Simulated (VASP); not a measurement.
Runs of VASP 6.6.1 on NdH3. The structure is that of space group Pm-3m (No. 221), or close to it. The cells are those of the table. The cell was generated, and may not be a known phase.

```csv
task,cell,k mesh,smearing,gap on the mesh (eV),pressure (GPa),relaxed volume (Å³/atom)
relaxation of cell and atoms,"relaxed from a = 3.935 Å, 4 atoms",4 × 4 × 4,gaussian 0.1 eV,none,0.1,21.74
single point,"a = 4.489 Å, 4 atoms",4 × 4 × 4,gaussian 0.1 eV,none,-0.8,-
single point,"a = 3.935 Å, 4 atoms",4 × 4 × 4,gaussian 0.1 eV,none,(b),-
single point,"a = 4.501 Å, 4 atoms",6 × 6 × 6,gaussian 0.02 eV,none,-1.1,-
relaxation of cell and atoms,"relaxed from a = 4.489 Å, 4 atoms",6 × 6 × 6,gaussian 0.02 eV,none,0.0,(a)
```

Alike in all rows: level PBE; potentials or basis VASP PAW PBE potentials, release 64 (Nd, H); no spin polarisation; cutoff (eV) 600.

Question: Estimate the missing entries.

Answer: (a) 21.87; (b) 15.4.

Caveats: some runs use coarse meshes; spin-orbit coupling is left out, which moves the levels of the heavy elements; an odd number of electrons without spin polarisation forces a metal; a magnetic or distorted state may lie lower; semilocal functionals describe open f shells poorly, which spoils levels, moments and volumes; the highest band isn't always empty, so the run may have too few bands (at least some runs); the volume moved by over 15 % at a fixed basis, so the end points are rough (at least some runs).

A k mesh can miss the band edges, and the runs leave out spin-orbit coupling on Nd.

A gap of «none» marks levels without a gap at the run's occupations.

Wall times with 4 atoms in the input: PBE single point (3 runs), 48 s to 1.7 min each; PBE cell relaxation (2 runs), 9.6 to 19 min each. They ran on one MPI rank of Intel Xeon 8259CL. Launch command: `mpirun -np 1 vasp_std > vasp.out`. The times give a sense of scale, and aren't a controlled comparison. The hosts were shared, so the times are rough.

A second look at the settings:

The output of one of the VASP runs behind these results (NdH3, PBE, 6×6×6 mesh) holds a warning:

```
Your highest band is occupied at some k-points! Unless you are
performing a calculation for an insulator or semiconductor, without
unoccupied bands, you have included TOO FEW BANDS!! Please increase
the parameter NBANDS in file INCAR to ensure that the highest band
is unoccupied at all k-points. It is always recommended to include
a few unoccupied bands to accelerate the convergence of
molecular-dynamics runs (even for insulators or semiconductors),
since the presence of unoccupied bands improves wavefunction
prediction and helps to suppress 'band-crossings'.
```

With 12 bands the highest one wasn't always empty. A run without an empty band can't tell whether further states should be occupied, and if they should, its results are off.

So the calculation was run again with this line in the INCAR, all else as before:

```
NBANDS = 18
```

The warning no longer appears.

|  | first run | second run |
| --- | --- | --- |
| energy per atom, σ → 0 (eV) | -3.6667 | -3.7072 |
| relaxed volume per atom (Å³) | 21.87 | 21.92 |

With the change the energy per atom falls by 0.0405 eV. As far as this setting goes, the second run's values are the better ones. The other settings and the input cell are as before, and weren't tested.

Both runs used VASP 6.6.1, the later one in a build with local bug fixes that don't change this comparison. The second took 87 s on one core of an Intel Xeon 6975P-C, on a shared host.
